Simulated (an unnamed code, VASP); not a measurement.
# Cross-check of Cu2Ru (Cu-Ru-Cu stack, (111) layers) between VASP and the unnamed code

Wanted: the spread between two codes on one cell, functional and k mesh. Of the first pair: The structure shown is the start of the unnamed-code relaxation below; VASP solves that cell, so the two are compared at the walk's first step.

Method: plane waves, with VASP 6.6.1 beside it; PBEsol, in the unnamed code.

## Step 1: The structure

The cell holds 3 atoms: 2 Cu and 1 Ru. Cell: a = 2.673 Å, b = 2.673 Å, c = 32.529 Å, α = 90.0°, β = 90.0°, γ = 120.0°. It derives from Cu2Ru. Vacuum lies along c. The height across the vacuum is the one that the program set for its solve, not the one typed.

## Step 2: unnamed code: relaxation, PBEsol

The unnamed code runs on its PAW soft_1 files.

The two programs are compared at the cell with which this relaxation starts, whose forces are those of its first step.

The input, input.yaml:

```yaml
crystal:
  lattice:
    - [2.67272, 0.0, 0.0]
    - [-1.33636, 2.31465, 0.0]
    - [0.0, 0.0, 15.36454]
  atoms:
    - { symbol: Cu, position: [0.0, 0.0, 0.35796713] }
    - { symbol: Ru, position: [0.33333333, 0.66666667, 0.5] }
    - { symbol: Cu, position: [0.66666667, 0.33333333, 0.64203287] }
  periodic: [true, true, false]
kpoints:
  mp_grid: { grid: [12, 12, 1] }
hamiltonian:
  xc: pbesol
  pseudopotentials: { kind: paw, paw: { folder: soft_1 }, xc_functional: pbe }
scf:
  occupations: { method: gaussian, width: 0.1 }
output:
  forces: true
  stress: true
  eigenvalues: true
  write_density: true
  write_potential: true
  elf: true
  volumetric_format: npy
relax:
  adjacent_minimum: "off"
  f_tol: 0.005
  max_steps: 80
  cell: { stress_2d_tol: 0.02 }
```

Run with:

```
> dft run input.yaml --threads 8 --pin off --max-ram 20480MiB --backend cpu --events-out ev --progress --plain --runs-dir out
```

Numbers of over 12 decimals in the logs are rounded to 6 here.

The log of the run:

```text
Warning: crystal.periodic: the lattice vector that does not repeat stood 0.000° off the slab's normal, 15.365 Å along it as the deck builds it. The run solves the slab on a vector along the normal, 32.529 Å long, with every atom where it was (on the deck's vector they left 11.00 Å outside them, and the widest stretch free of ions among them is 2.18 Å). A fractional position that the run reports is one of the run's ce [...]
crystal.periodic: the lattice vector that does not repeat stood 0.000° off the slab's normal, 15.365 Å along it as the deck builds it. The run solves the slab on a vector along the normal, 32.529 Å long, with every atom where it was (on the deck's vector they left 11.00 Å outside them, and the widest stretch free of ions among them is 2.18 Å). A fractional position that the run reports is one of the run's cell, which [...]
Engine: dft, aarch64-unknown-linux-gnu
Pseudopotentials: kind: paw
Pseudopotential: Cu, paw, valence charge 19, recommended cutoff 420 eV (normal), soft_1/Cu.paw
Pseudopotential: Ru, paw, valence charge 16, recommended cutoff 420 eV (normal), soft_1/Ru.paw
Functional definition: PBEsol
  exchange = pbesol_x
  correlation = pbesol_c
Crystal: 3 atoms, lattice volume = 201.238 Å³
Basis set: ecut = 420 eV, 4003 PW (Γ), exchange–correlation on 36×36×450 points (8 copies of the dense FFT grid, shifted against one another)
Bands: 33, of which v1, the nominal top of the filled ones, is band 27 counted from 1 (26 counted from 0)
Symmetry: 12 space group operations
Space group: P-3m1 (ITA 164), of the structure as read, at distance tolerance 5.9e-5 Å
k-points: 19 of 144
Non-local potential: Cu, projectors of the file, l = 0: 3, l = 1: 2, l = 2: 3, l = 3: 1
Non-local potential: Ru, projectors of the file, l = 0: 3, l = 1: 2, l = 2: 2, l = 3: 1
PAW form: soft (Blöchl's): semilocal exchange-correlation on the pseudo side does not see the compensation charge
PAW frozen core: Cu, regenerated for the run's functional, and the local potential with it (the file was generated under x = pbe(κ = 0.804, μ = 0.219515), c = pbe(β = 0.066725))
PAW frozen core: Ru, regenerated for the run's functional, and the local potential with it (the file was generated under x = pbe(κ = 0.804, μ = 0.219515), c = pbe(β = 0.066725))
PAW one-centre angular grid: Cu, 590 points (default); XC on 64 Gauss nodes
PAW one-centre angular grid: Ru, 590 points (default); XC on 64 Gauss nodes
Initial density: superposition of atomic densities (neutral atoms: chi_scale 0, normalization atom)
Initial wavefunctions: pseudopotential atomic-orbital guess
Functional: x = pbesol(κ = 0.804, μ = 0.123457), c = pbesol(β = 0.046)
SCF iter   1: F=—  HF=-18995.355639 eV  |F-HF|=—  |Δ(HF+E_count)|=         —  Δρ=1.53e-1  dr2=4.40e1  ethr=3.10e-3  ⟨swp⟩=14.9  Hψ=4687  notcnv=0
[...]
SCF iter   5: F=—  HF=-18992.069627 eV  |F-HF|=—  |Δ(HF+E_count)|=   1.28e-5  Δρ=7.76e-5  dr2=1.77e-5  ethr=8.75e-8  ⟨swp⟩=3.1  Hψ=1356  notcnv=0
SCF iter   6: F=—  HF=-18992.069631 eV  |F-HF|=—  |Δ(HF+E_count)|=   4.20e-6  Δρ=4.34e-5  dr2=4.66e-6  ethr=3.29e-8  ⟨swp⟩=1.6  Hψ=805  notcnv=0
SCF iter   7: F=-18992.069634 eV  HF=-18992.069634 eV  |F-HF|=4.77e-7  |Δ(HF+E_count)|=   2.27e-6  Δρ=5.27e-6  dr2=5.44e-8  ethr=4.39e-10  ⟨swp⟩=21.1  Hψ=8007  notcnv=0
SCF 4 converged in 7 iterations: F = -18992.069634 eV  dr2 = 5.44e-8
relax step   4: F+E_penalty+E_count = -18992.06963408 eV  Δ(F+E_penalty+E_count) = -1.300e-3 eV  max|allowed force component| = 6.280e-3 eV/Å  Δτ_max = 0.0141 Å  P = +0.088 N/m  Ω = 184.106 Å³  energy of the carried Pulay correction = +3.097e-3 eV  fix = [c, alpha, beta]  reactions: c +0.000 N/m  (7 SCF iters, dr2 threshold 2.37e-7 eV, accepted)
[...]
relax step   5: F+E_penalty+E_count = -18992.06962990 eV  Δ(F+E_penalty+E_count) = +4.183e-6 eV  max|allowed force component| = 4.481e-4 eV/Å  Δτ_max = 0.0008 Å  P = -0.009 N/m  Ω = 184.180 Å³  energy of the carried Pulay correction = +3.083e-3 eV  fix = [c, alpha, beta]  reactions: c -0.000 N/m  (6 SCF iters, dr2 threshold 9.32e-9 eV, accepted)
[...]
relax step   6: F+E_penalty+E_count = -18992.06666698 eV  Δ(F+E_penalty+E_count) = +2.963e-3 eV  max|allowed force component| = 2.887e-4 eV/Å  Δτ_max = 0.0000 Å  P = -0.018 N/m  Ω = 184.180 Å³  fix = [c, alpha, beta]  reactions: c -0.000 N/m  stress off target by 1.77e-2 N/m on what of the cell is left free  SCF on the basis re-selected at this cell (its energy is not comparable with the rows above)  (11 SCF iters)
basis re-selected at this cell: Δ(F+E_penalty+E_count) = +2.963e-3 eV, ΔP = -0.008 N/m vs the last step (what re-selecting the basis moved, of the pressure what is left beyond the Pulay correction that the steps carried, after the strain that the cell walked since its last selection, with what the two solves' SCF thresholds leave and, on support functions, any second-order correction that the steps lacked; it is no m [...]
SCF converged after 11 iterations
Free energy (F): -18992.066667 eV
Harris-Foulkes:  -18992.066667 eV  (|F-HF|=1.78e-10)
Internal energy: -18992.050669 eV  (E = F + TS)
E sigma→0 (E₀):  -18992.058668 eV
Entropy (-TS):   -0.015998 eV (-5.333 meV/atom)
Fermi energy:    -5.209470 eV
--- Per-component energies (eV) ---
  E_band       = -2047.239326
  E_kinetic    = 984.769210
  E_local      = -290721.274809  (includes V_loc(G=0)·N_el)
  E_nonlocal   = 2202.245737
  E_hartree    = 143824.472441
  E_xc         = -304.696987
  E_vxc        = -390.193673  (∫ρ·V_xc dr)
  E_paw        = -7000.490045  (= ΣΔE_a)
  E_vpaw       = -1771.733207  (= ΣTr[D̂ρ^β])
  E_aug_tail   = 0.002423  (compensation charges beyond the density's cutoff)
  E_ewald      = 132022.255658
  E_core_change = 0.665702  (= ΣΔE_core)
  E_smearing   = -0.015998  (= −TS)
  E_closure    = 0.000000  (closes the sum)
  Σ components = -18992.066667   (vs F -18992.066667, Δ=0.00e0)
--- Forces (eV/Å), atoms counted from 1 ---
  atom   1  Cu     0.00000000     0.00000000     0.00028867
  atom   2  Ru     0.00000000     0.00000000     0.00000000
  atom   3  Cu     0.00000000    -0.00000000    -0.00028867
  max |Σ_I F_I| component: 9.25e-18 eV/Å
--- 2D stress c σ (N/m, compression-positive) ---
       -0.017696       0.000000       0.000000
        0.000000      -0.017696      -0.000000
        0.000000      -0.000000      -0.000000
  P = ½ c Tr σ = -0.0177 N/m
--- Band table (eV; the first three rows and the last of 19) ---
  k-point 0: bands = [... 23 lower, -7.0219, -7.0219, -6.7459, -6.7459, -6.2361, -4.9348, -4.2908, -4.2908, ... 2 higher]
  k-point 1: bands = [... 23 lower, -7.2775, -7.0517, -6.9152, -6.6536, -5.8317, -5.3796, -4.3465, -3.5713, ... 2 higher]
  k-point 2: bands = [... 23 lower, -7.3155, -7.1696, -7.1172, -6.1841, -5.7721, -4.9967, -4.4938, -2.4426, ... 2 higher]
  k-point 18: bands = [... 23 lower, -6.7490, -6.4065, -6.4065, -5.0421, -0.1024, 0.2440, 0.2440, 0.7542, ... 2 higher]
--- Relaxed structure (5 steps of the walk, 5 accepted, 1 SCFs on fresh bases) ---
  F+E_penalty+E_count = -18992.06666698 eV   max|allowed force component| = 2.887e-4 eV/Å   (the final SCF, on the basis selected at the relaxed cell)
  cell:  # Å, volume = 184.1803 Å³
    - [2.556939, 0, 0]
    - [-1.278470, 2.214374, 0]
    - [0, 0, 32.529079]
  atoms:
    - { symbol: Cu, position: [0, 0, 0.169892] }
    - { symbol: Ru, position: [0.333333, 0.666667, 0.236166] }
    - { symbol: Cu, position: [0.666667, 0.333333, 0.302441] }
```

Run time: 16 s. Hardware: 8 threads of Arm Neoverse V1, shared host; peak memory 0.73 GiB.

The column dr2 measures how far the density is from self-consistency, as an energy; F and HF (Harris–Foulkes) agree once it is small.

## Step 3: VASP: single point, PBEsol, start cell, pair 1

The same cell, functional, mesh and smearing now go to VASP, with its own data sets.

Lines of VASP's logs that name or quote its potential files are left out.

The input, INCAR:

```
SYSTEM = Cu2Ru
PREC = Accurate
ENCUT = 520
EDIFF = 1E-06
NELM = 120
ISMEAR = 0
SIGMA = 0.1
LREAL = .FALSE.
ALGO = Normal
GGA = PS
NBANDS = 24
LASPH = .TRUE.
LORBIT = 11
LWAVE = .FALSE.
LCHARG = .FALSE.
ISIF = 2
LDIPOL = .TRUE.
IDIPOL = 3
DIPOL = 0.5 0.5 0.236
LVHAR = .TRUE.
GGA_COMPAT = .FALSE.
NELMDL = -8
KPAR = 2
```

The input, POSCAR:

```
Cu2Ru
1.0
    2.6727240000      0.0000000000      0.0000000000
   -1.3363620000      2.3146470000      0.0000000000
    0.0000000000      0.0000000000     32.5290790000
Cu Ru
2 1
Direct
    0.0000000000      0.0000000000      0.1690794873
    0.6666666667      0.3333333333      0.3032529756
    0.3333333333      0.6666666667      0.2361662315
```

The input, KPOINTS:

```
Automatic mesh
0
Gamma
12 12 1
0 0 0
```

The projector-augmented-wave data sets are Cu and Ru_pv (PBE family, release 64).

Run with:

```
> mpirun -np 2 vasp_std
```

The log of the run:

```text
[banner, memory and clock lines left out]
running    2 mpi-ranks, on    1 nodes
 distrk:  each k-point on    1 cores,    2 groups
 distr:  one band on    1 cores,    1 groups

 POSCAR found type information on POSCAR CuRu
 POSCAR found :  2 types and       3 ions
|                                                                             |
|               ----> ADVICE to this user running VASP <----                  |
|                                                                             |
|     You enforced a specific xc type in the INCAR file but a different       |
|     [... a line on the potential file left out ...]
|     I HOPE YOU KNOW WHAT YOU ARE DOING!                                     |
|                                                                             |

 LDA part: xc-table for (Slater+PW92), standard interpolation
 POSCAR, INCAR and KPOINTS ok, starting setup
 FFT: planning ... GRIDC
 FFT: planning ... GRID_SOFT
 FFT: planning ... GRID
 WAVECAR not read
 entering main loop
       N       E                     dE             d eps       ncg     rms          rms(c)
DAV:   1     0.273447507822E+03    0.27345E+03   -0.16926E+04  1136   0.137E+03
DAV:   2    -0.158326150764E+01   -0.27503E+03   -0.26467E+03   952   0.342E+02
DAV:   3    -0.193334046213E+02   -0.17750E+02   -0.16437E+02  1264   0.106E+02
DAV:   4    -0.200102603294E+02   -0.67686E+00   -0.67051E+00  1056   0.226E+01
DAV:   5    -0.200402536868E+02   -0.29993E-01   -0.29978E-01  1600   0.408E+00
DAV:   6    -0.200406205341E+02   -0.36685E-03   -0.36684E-03  1152   0.388E-01
DAV:   7    -0.200406378184E+02   -0.17284E-04   -0.17284E-04  1576   0.736E-02
DAV:   8    -0.200406379860E+02   -0.16764E-06   -0.16762E-06   904   0.851E-03    0.205E+01
DAV:   9    -0.286388996132E+02   -0.85983E+01   -0.76662E+01  1160   0.241E+02    0.213E+01
DAV:  10    -0.172124861226E+02    0.11426E+02   -0.51177E+01  1208   0.953E+01    0.540E+00
DAV:  11    -0.168575674174E+02    0.35492E+00   -0.75612E+00  1184   0.212E+01    0.429E+00
DAV:  12    -0.165862514708E+02    0.27132E+00   -0.19150E+00  1440   0.255E+01    0.204E+00
DAV:  13    -0.165390480438E+02    0.47203E-01   -0.16365E-01  1448   0.899E+00    0.459E-01
DAV:  14    -0.165393240692E+02   -0.27603E-03   -0.35870E-02  1432   0.430E+00    0.533E-01
[...]
DAV:  20    -0.165357564905E+02   -0.84595E-04   -0.54986E-05  1240   0.173E-01    0.255E-02
DAV:  21    -0.165358349751E+02   -0.78485E-04   -0.29508E-05  1152   0.131E-01    0.368E-03
DAV:  22    -0.165358703388E+02   -0.35364E-04   -0.31406E-06   776   0.236E-02    0.503E-03
DAV:  23    -0.165358911459E+02   -0.20807E-04   -0.24660E-06   728   0.360E-02    0.164E-03
DAV:  24    -0.165358958412E+02   -0.46953E-05   -0.30973E-07   824   0.846E-03    0.105E-03
DAV:  25    -0.165358985452E+02   -0.27040E-05   -0.15681E-07   664   0.531E-03    0.407E-04
DAV:  26    -0.165358996618E+02   -0.11166E-05   -0.58858E-08   736   0.493E-03    0.548E-04
DAV:  27    -0.165359003439E+02   -0.68202E-06   -0.42025E-08   648   0.475E-03
   1 F= -.16535900E+02 E0= -.16525920E+02  d E =-.199597E-01
```

Parts of OUTCAR (step 3):

```text
ion  position               nearest neighbor table
   1  0.000  0.000  0.169-   3 2.67   3 2.67   3 2.67
   2  0.667  0.333  0.303-   3 2.67   3 2.67   3 2.67
   3  0.333  0.667  0.236-   2 2.67   2 2.67   1 2.67   1 2.67   2 2.67   1 2.67

  LATTYP: Found a hexagonal cell.
 ALAT       =     2.6727240000
 C/A-ratio  =    12.1707587465

 Subroutine GETGRP returns: Found 12 space group operations
 (whereof  6 operations were pure point group operations)

The static configuration has the point symmetry C_3v.
 The point group associated with its full space group is D_3d.

 Found     19 irreducible k-points:

   k-points           NKPTS =     19   k-points in BZ     NKDIM =     19   number of bands    NBANDS=     24

   dimension x,y,z NGX =    20 NGY =   20 NGZ =  250
   dimension x,y,z NGXF=    40 NGYF=   40 NGZF=  500

   ENCUT  =  520.0 eV  38.22 Ry    6.18 a.u.   4.97  4.97 60.48*2*pi/ulx,y,z

   NELECT =      36.0000    total number of electrons

 k-points in reciprocal lattice and weights: Automatic mesh
   0.00000000  0.00000000  0.00000000       0.007
   0.08333333 -0.00000000  0.00000000       0.042
   0.16666667  0.00000000  0.00000000       0.042
   0.25000000  0.00000000  0.00000000       0.042
   0.33333333  0.00000000  0.00000000       0.042
   0.41666667  0.00000000  0.00000000       0.042
   0.50000000  0.00000000  0.00000000       0.021
   0.08333333  0.08333333  0.00000000       0.042
   0.16666667  0.08333333  0.00000000       0.083
[...]
0.33333333  0.25000000  0.00000000       0.083
   0.33333333  0.33333333  0.00000000       0.014

 dipolmoment           0.000000      0.000000     -0.000006 electrons x Angstroem

 average (electrostatic) potential at core
       1 -72.8212       2 -72.8213       3 -81.6959

 E-fermi :  -2.3156

 k-point     1 :       0.0000    0.0000    0.0000
  band No.  band energies     occupation
    ...
     15      -4.0422      2.00000
     16      -4.0422      2.00000
     17      -3.6548      2.00000
     18      -3.6548      2.00000
     19      -3.0824      2.00000
     20      -1.7475      0.00000
     21      -1.5827      0.00000
     22      -1.5827      0.00000
     23       2.3351      0.00000
     24       2.5037      0.00000

 k-point     2 :       0.0833   -0.0000    0.0000
  band No.  band energies     occupation
    ...
     16      -4.0662      2.00000
     17      -3.7884      2.00000
     18      -3.5458      2.00000
     19      -2.7551      2.00000
     20      -2.3560      1.43198
     21      -1.6256      0.00000
     22      -0.7236      0.00000
     23       2.5199      0.00000
     24       2.7114      0.00000

 k-point     3 :       0.1667    0.0000    0.0000
  band No.  band energies     occupation
    ...
     15      -4.2924      2.00000
     16      -4.1192      2.00000
     17      -3.9883      2.00000
     18      -3.1069      2.00000
     19      -2.7548      2.00000
     20      -2.0192      0.00003
     21      -1.7399      0.00000
     22       0.3677      0.00000
     23       3.0707      0.00000
     24       3.3269      0.00000

  Total       -4.7797644     -4.7797649     -2.5157101      0.0000000      0.0000000     -0.0000000
  in kB      -38.0545355    -38.0545394    -20.0290584      0.0000000      0.0000000     -0.0000000
  external PRESSURE =     -32.0460444 kB  Pullay stress =       0.0000000 kB

  energy-cutoff  :      520.00
  volume of cell :      201.24
      direct lattice vectors                 reciprocal lattice vectors
     2.672724000  0.000000000  0.000000000     0.374150118  0.216015660  0.000000000
    -1.336362000  2.314647000  0.000000000     0.000000000  0.432031321  0.000000000
     0.000000000  0.000000000 32.529079000     0.000000000  0.000000000  0.030741725

 POSITION                                       TOTAL-FORCE (eV/Angst)
 -----------------------------------------------------------------------------------
      0.00000      0.00000      5.50000        -0.000000     -0.000000      0.569234
      1.33636      0.77155      9.86454         0.000000     -0.000000     -0.569234
     -0.00000      1.54310      7.68227         0.000000      0.000000     -0.000000
 -----------------------------------------------------------------------------------
    total drift:                               -0.000000      0.000001     -0.000727

  FREE ENERGIE OF THE ION-ELECTRON SYSTEM (eV)
  ---------------------------------------------------
  free  energy   TOTEN  =       -16.5359003439 eV

  energy  without entropy=      -16.5159406412  energy(sigma->0) =      -16.52592049

 vacuum level on the upper side and lower side of the slab         2.652         2.652

 total charge
# of ion       s       p       d       tot
------------------------------------------
    1        0.426   0.273   9.174   9.873
    2        0.426   0.273   9.174   9.873
    3        0.367   6.240   5.937  12.544
--------------------------------------------------
tot          1.218   6.786  24.286  32.289

[... 3 further parts left out ...]
```

The run ends at a pressure of -3.20 GPa, with forces up to 0.57 eV/Å.

## Step 4: Differences

Known differences besides the potentials themselves: the unnamed code cuts the interaction across the vacuum, VASP repeats the sheet with a dipole correction (LDIPOL); the data sets hold 54 valence electrons in the unnamed code (on its PAW soft_1 files) and 36 in VASP; the cutoff is 420 eV in the unnamed code and 520 eV in VASP; the unnamed code makes its cores anew for this functional, VASP keeps those of its PBE data sets. Total energies have different zeros and are not compared.

Forces (eV/Å; atoms numbered as in POSCAR):

| atom | unnamed code x, y, z | VASP x, y, z |
| --- | --- | --- |
| Cu1 | 0.000, 0.000, 0.591 | 0.000, 0.000, 0.569 |
| Cu2 | 0.000, 0.000, -0.591 | 0.000, 0.000, -0.569 |
| Ru3 | 0.000, 0.000, 0.000 | 0.000, 0.000, 0.000 |

The forces differ by 10 meV/Å r.m.s., which is 3.8 % of the r.m.s. force of 0.268 eV/Å (both taken over all components). Where the cell holds vacuum, a pressure given here is an average over it and none of the material.

## Step 5: unnamed code: relaxation, PBEsol

This run makes the geometry at which the two programs are then compared.

The structure compared here is the end of the unnamed-code relaxation.

This is the run of step 2 again, met here at its other cell.

(Continued in part 2 of 2.)

[Lines on the potential files, build, host, timing and source positions are cut from VASP's logs without a mark.]

[Logs are printed without paths, hosts, clocks, repeated set-up lines and the standing remarks that a program may print on its own settings, such as how far it seeks lower states.]

[Hosts, paths, dates, database ids (printed as entryN), source tags and the programs' standing remarks are cut or masked in the printed files.]
